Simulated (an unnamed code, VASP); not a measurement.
## W2N: VASP beside the unnamed code

Wanted: the spread between two codes on one cell, functional and k mesh. The cell is taken from a series of runs on this material, whose earlier steps may have relaxed, scaled, displaced or heated it; both programs get it as it stands.

Program: the unnamed code. Level of theory: plane waves, with VASP 6.6.1 beside it; PBE. Results are calculated unless marked as measured.

### Step 1. Starting point

The cell holds 3 atoms: 1 N and 2 W. Cell: a = 2.891 Å, b = 2.808 Å, c = 29.624 Å, α = 90.0°, β = 90.0°, γ = 121.0°. Vacuum lies along c.

### Step 2. The unnamed code: zone-centre phonons, PBE

The unnamed code runs on its PAW soft_1 files.

Second derivatives magnify differences that forces hide, and they need a tight electronic threshold.

The input, input.yaml:

```yaml
crystal:
  lattice:
    - [2.8908605691, 0.0, 0.0]
    - [-1.4454302846, 2.4072679729, 0.0]
    - [0.0, 0.0, 29.6237063742]
  atoms:
    - { symbol: "N", position: [0.0, 0.0, 0.3375674831] }
    - { symbol: W, position: [0.3387147543, 0.6774295086, 0.3850806675] }
    - { symbol: W, position: [0.6612852457, 0.3225704914, 0.2900542987] }
  periodic: [true, true, false]
kpoints:
  mp_grid: { grid: [18, 18, 1] }
hamiltonian:
  xc: pbe
  pseudopotentials: { kind: paw, paw: { folder: soft_1 } }
scf:
  occupations: { method: methfessel_paxton, width: 0.2 }
output:
  eigenvalues: true
phonons:
  method: dfpt
```

The run is started by

```
dft run input.yaml --threads 4 --pin off --max-ram 16384MiB --backend cpu --events-out ev --progress --plain --runs-dir out
```

Numbers of over 12 decimals in the logs are rounded to 6 here.

The program printed:

```text
Warning: crystal.symmetry: narrowed to the stabiliser of the run's FFT grids — unitary ops 4 → 2. A phonons.method: dfpt run fills in the rows of the dynamical matrix that it does not solve by its symmetry operations, which is exact only for operations that map its FFT grids onto themselves: filled in by any other, the frequencies could depend on the order in which like atoms are typed, or, by more than the grids' own error, on where the crystal sits among the grids' points. Excluded: 2 operations. The run can therefore solve more perturbations, solve them on more k-points, or both, and cost more. [rest of the remark cut]
Engine: dft, aarch64-unknown-linux-gnu
Pseudopotentials: kind: paw
Pseudopotential: N, paw, valence charge 5, recommended cutoff 420 eV (normal), soft_1/N.paw
Pseudopotential: W, paw, valence charge 14, recommended cutoff 420 eV (normal), soft_1/W.paw
Functional definition: PBE
  parameter kappa = 0.804
  parameter beta = 0.066725
  exchange = pbe_x(kappa = kappa, mu = beta*pi^2/3)
  correlation = pbe_c(beta = beta)
Crystal: 3 atoms, lattice volume = 206.154 Å³
Basis set: ecut = 420 eV, 4047 PW (Γ), exchange–correlation on 40×40×400 points (8 copies of the dense FFT grid, shifted against one another)
Bands: 21, of which v1, the nominal top of the filled ones, is band 17 counted from 1 (16 counted from 0)
Symmetry: 4 space group operations
k-points: 91 of 324 (irreducible under 2 space group operations, time reversal used)
Non-local potential: N, projectors of the file, l = 0: 2, l = 1: 2, l = 2: 1
Non-local potential: W, projectors of the file, l = 0: 3, l = 1: 2, l = 2: 2, l = 3: 1
PAW form: soft (Blöchl's): semilocal exchange-correlation on the pseudo side does not see the compensation charge
PAW one-centre angular grid: N, 110 points (default); XC on 64 Gauss nodes
PAW one-centre angular grid: W, 590 points (default); XC on 64 Gauss nodes
Initial density: superposition of atomic densities (neutral atoms: chi_scale 0, normalization atom)
Initial wavefunctions: pseudopotential atomic-orbital guess
Functional: x = pbe(κ = 0.804, μ = 0.219515), c = pbe(β = 0.066725)
SCF iter   1: F=—  HF=-21154.783139 eV  |F-HF|=—  |Δ(HF+E_count)|=         —  Δρ=5.37e-2  dr2=8.09e0  ethr=3.10e-3  ⟨swp⟩=11.5  Hψ=15579  notcnv=0
preconditioner: auto → LDOS  [metal: Δε(μ)=0.013 eV  Ē_g=8.221 eV  σ=0.200 eV  W_gap=0.05  n_scr=18 (ndim 8)  ℏωp=10.7 eV  f_vac=0.739  D(μ)=2.04/eV (n_scr^D=12)  β→1.0]
SCF iter   2: F=—  HF=-21153.218459 eV  |F-HF|=—  |Δ(HF+E_count)|=    1.56e0  S|Δr|=    0.00e0  Δρ=2.96e-2  dr2=1.50e0  ethr=3.10e-3  ⟨swp⟩=11.5  Hψ=24166  notcnv=0
automatic band count: the SCF goes on with 25 bands, as 21 were too few: they end inside the smearing window of the response
SCF iter   3: F=—  HF=-21152.894057 eV  |F-HF|=—  |Δ(HF+E_count)|=   3.24e-1  S|Δr|=    0.00e0  Δρ=3.91e-3  dr2=3.56e-2  ethr=3.10e-3  ⟨swp⟩=3.3  Hψ=5647  notcnv=0  defer=164
SCF iter   4: F=—  HF=-21152.896808 eV  |F-HF|=—  |Δ(HF+E_count)|=   2.75e-3  S|Δr|=    0.00e0  Δρ=1.14e-3  dr2=4.29e-3  ethr=1.08e-4  ⟨swp⟩=3.3  Hψ=4488  notcnv=0  defer=164
SCF iter   5: F=—  HF=-21152.895976 eV  |F-HF|=—  |Δ(HF+E_count)|=   8.31e-4  S|Δr|=    0.00e0  Δρ=3.94e-4  dr2=2.94e-4  ethr=1.30e-5  ⟨swp⟩=4.0  Hψ=4779  notcnv=0  defer=164
SCF iter   6: F=—  HF=-21152.896045 eV  |F-HF|=—  |Δ(HF+E_count)|=   6.84e-5  S|Δr|=    0.00e0  Δρ=1.15e-4  dr2=4.03e-5  ethr=8.92e-7  ⟨swp⟩=3.6  Hψ=4802  notcnv=0  defer=164
SCF iter   7: F=—  HF=-21152.896051 eV  |F-HF|=—  |Δ(HF+E_count)|=   6.55e-6  S|Δr|=    0.00e0  Δρ=3.98e-5  dr2=5.09e-6  ethr=1.22e-7  ⟨swp⟩=3.9  Hψ=4118  notcnv=0  defer=164
SCF iter   8: F=—  HF=-21152.896051 eV  |F-HF|=—  |Δ(HF+E_count)|=   1.58e-7  S|Δr|=    0.00e0  Δρ=7.45e-6  dr2=3.12e-7  ethr=1.54e-8  ⟨swp⟩=3.6  Hψ=4582  notcnv=0  defer=164
SCF iter   9: F=—  HF=-21152.896029 eV  |F-HF|=—  |Δ(HF+E_count)|=   2.20e-5  S|Δr|=    0.00e0  Δρ=2.69e-6  dr2=1.93e-8  ethr=9.45e-10  ⟨swp⟩=3.5  Hψ=4140  notcnv=0  defer=164
SCF iter  10: F=—  HF=-21152.896029 eV  |F-HF|=—  |Δ(HF+E_count)|=   1.04e-8  S|Δr|=    0.00e0  Δρ=4.94e-7  dr2=3.78e-10  ethr=5.85e-11  ⟨swp⟩=4.1  Hψ=4729  notcnv=0  defer=164
SCF iter  11: F=—  HF=-21152.896029 eV  |F-HF|=—  |Δ(HF+E_count)|=   3.40e-9  S|Δr|=    0.00e0  Δρ=1.11e-7  dr2=1.67e-11  ethr=1.15e-12  ⟨swp⟩=4.1  Hψ=5314  notcnv=0  defer=164
SCF iter  12: F=-21152.896029 eV  HF=-21152.896029 eV  |F-HF|=7.28e-12  |Δ(HF+E_count)|=  4.91e-10  S|Δr|=    0.00e0  Δρ=2.17e-8  dr2=6.15e-13  ethr=1.00e-12  ⟨swp⟩=25.6  Hψ=20238  notcnv=0
SCF 1 converged in 12 iterations: F = -21152.896029 eV  dr2 = 6.15e-13
  greatest PAW one-centre occupation: 0.999 electrons in one spin orbital (limit 2), on the W atom at site 2 (counted from 0), in its partial waves of l = 0
DFPT response loops at Γ: preconditioner auto → none (partly filled bands, converged f_vac=0.743); β = 0.50; Broyden in place of MSR1
SCF converged after 12 iterations
Stability not checked: this state was not tested for a lower state beside it, because cold or Methfessel-Paxton smearing, or corrected tetrahedra, fill the levels in a way that the test cannot read (fill_not_monotonic; see scf.lower_state_search)
Free energy (F): -21152.896029 eV
Harris-Foulkes:  -21152.896029 eV  (|F-HF|=7.28e-12)
Internal energy: -21152.897177 eV  (E = F + TS)
E sigma→0 (E₀):  -21152.896316 eV
Entropy (-TS):   0.001147 eV (0.382 meV/atom)
Fermi energy:    -5.211644 eV
--- Per-component energies (eV) ---
  E_band       = -1033.679225
  E_kinetic    = 967.350860
  E_local      = -83699.545814  (includes V_loc(G=0)·N_el)
  E_nonlocal   = -15.316362
  E_hartree    = 41295.359032
  E_xc         = -590.923827
  E_vxc        = -532.913470  (∫ρ·V_xc dr)
  E_paw        = -17283.100368  (= ΣΔE_a)
  E_vpaw       = -343.973602  (= ΣTr[D̂ρ^β])
  E_aug_tail   = 0.001117  (compensation charges beyond the density's cutoff)
  E_ewald      = 38173.278186
  E_smearing   = 0.001147  (= −TS)
  E_closure    = -0.000000  (closes the sum)
  Σ components = -21152.896029   (vs F -21152.896029, Δ=0.00e0)
--- Band table (eV; the first three rows and the last of 91) ---
  k-point 0: bands = [... 13 lower, -6.7563, -6.7514, -6.5219, -5.9942, -5.8934, -4.9538, -4.1976, -4.0899, ... 4 higher]
  k-point 1: bands = [... 13 lower, -6.7296, -6.6478, -6.6368, -6.3863, -5.5801, -5.0028, -4.3772, -3.9895, ... 4 higher]
  k-point 2: bands = [... 13 lower, -7.2855, -6.7247, -6.3584, -6.2829, -5.4281, -5.0308, -4.6350, -3.8078, ... 4 higher]
  k-point 90: bands = [... 13 lower, -7.1213, -7.0858, -6.5553, -5.0132, -4.0730, -3.5292, -2.5061, -2.0575, ... 4 higher]
  ° read free of the cell's end (the report's vacuum.weakly_bound_levels)
--- Phonons (Γ-DFPT): 9 representative perturbations + reference, on 91 of 324 k-points (Σ response iterations 48) ---
  ASR residual: 8.944e-5 → 0.000e0 eV/Å²; symmetrization residual: 1.190e-5 eV/Å²
  The last average, over the group as it would stand without the narrowing to the FFT grids, took up to 2.074e-6 eV/Å² of the zone centre's force constants
  ASR residual per site (eV/Å²): 1.89e-5 8.82e-5 8.94e-5
  Γ frequencies (cm⁻¹): 0.00 0.00 0.00 74.94 83.42 137.19 238.37 271.08 597.54
  non-analytic LO–TO correction: not included (Born effective charges unavailable; polar crystals: no LO–TO splitting at Γ)
```

Run time: 2.5 min. Hardware: 4 threads of Arm Neoverse V1, shared host; peak memory 1.4 GiB.

[end of part 1 of 2]

[Lines on the potential files, build, host, timing and source positions are cut from VASP's logs without a mark.]

[Logs are printed without paths, hosts, clocks, repeated set-up lines and the standing remarks that a program may print on its own settings, such as how far it seeks lower states.]

[Hosts, paths, dates, database ids (printed as entryN), source tags and the programs' standing remarks are cut or masked in the printed files.]

[VASP runs that did not converge can be left out without a line of their own.]
